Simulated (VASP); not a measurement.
AlCo:

```xyz
2
Lattice="2.8200 0.0000 0.0000 0.0000 2.8200 0.0000 0.0000 0.0000 2.8200" Properties=species:S:1:pos:R:3 pbc="T T T"
Co    0.0000    0.0000    0.0000
Al    1.4100    1.4100    1.4100
```

```yaml
Program: VASP 6.6.1
Task: relaxation of cell and atoms
Functional: PBE
Potentials_or_basis: VASP PAW PBE potentials, recommended
Cutoff: 230 eV
k_mesh: 14 × 14 × 14
Occupations: methfessel-paxton, width 0.1 eV
Spin: no spin polarisation
```

At the start: pressure -7.3 GPa; volume 11.21 Å³/atom.

Question: Where does the relaxation end?

Answer: After 4 steps the energy has fallen by 6.3 meV/atom and the volume is 10.94 Å³/atom (-2.4 %); space group Pm-3m (No. 221).

The path:
```tsv
step	energy change (eV)	largest force (eV/Å)	pressure (GPa)	volume (Å³)
1	0.0000	0.0000	-7.30	22.43
2	0.0396	0.0000	16.07	20.81
3	-0.0126	0.0000	-0.10	21.89
4	-0.0126	0.0000	0.05	21.88
```

Final structure:
```xyz
2
Lattice="2.7968 0.0000 0.0000 0.0000 2.7968 0.0000 0.0000 0.0000 2.7968" Properties=species:S:1:pos:R:3 pbc="T T T"
Co    0.0000    0.0000    0.0000
Al    1.3984    1.3984    1.3984
```

The PBE cell relaxation behind this (2 atoms in its input) took 9.4 s of wall time on one MPI rank of AMD EPYC 9R45 (Zen 5). Launch command: `mpirun -np 1 vasp_std > vasp.out`. The host was shared with other jobs, which can slow a run.

Follow-up:

A setting needs another look in the VASP run above. ENCUT = 230 eV lies below the default cutoff (ENMAX) of the Co potential. An incomplete basis shows most in the stress, where it acts as a false pressure (Pulay stress), and so also in a relaxed cell. The usual choice for stresses is about 1.3 times the largest ENMAX.

The run was repeated with this line in the INCAR, all else as before:

```
ENCUT = 360
```

|  | first run | second run |
| --- | --- | --- |
| relaxed volume per atom (Å³) | 10.94 | 11.57 |
| relaxed length of the first cell vector (Å) | 2.797 | 2.850 |

With the change the relaxed volume per atom grows by 0.63 Å³ (5.8 %). As far as this setting goes, the second run's values are the better ones. The other settings and the input cell are as before, and weren't tested.

Both runs used VASP 6.6.1, the later one in a build with local bug fixes that don't change this comparison. The second took 22 s on one core of an Intel Xeon Platinum 8375C, on a shared host.
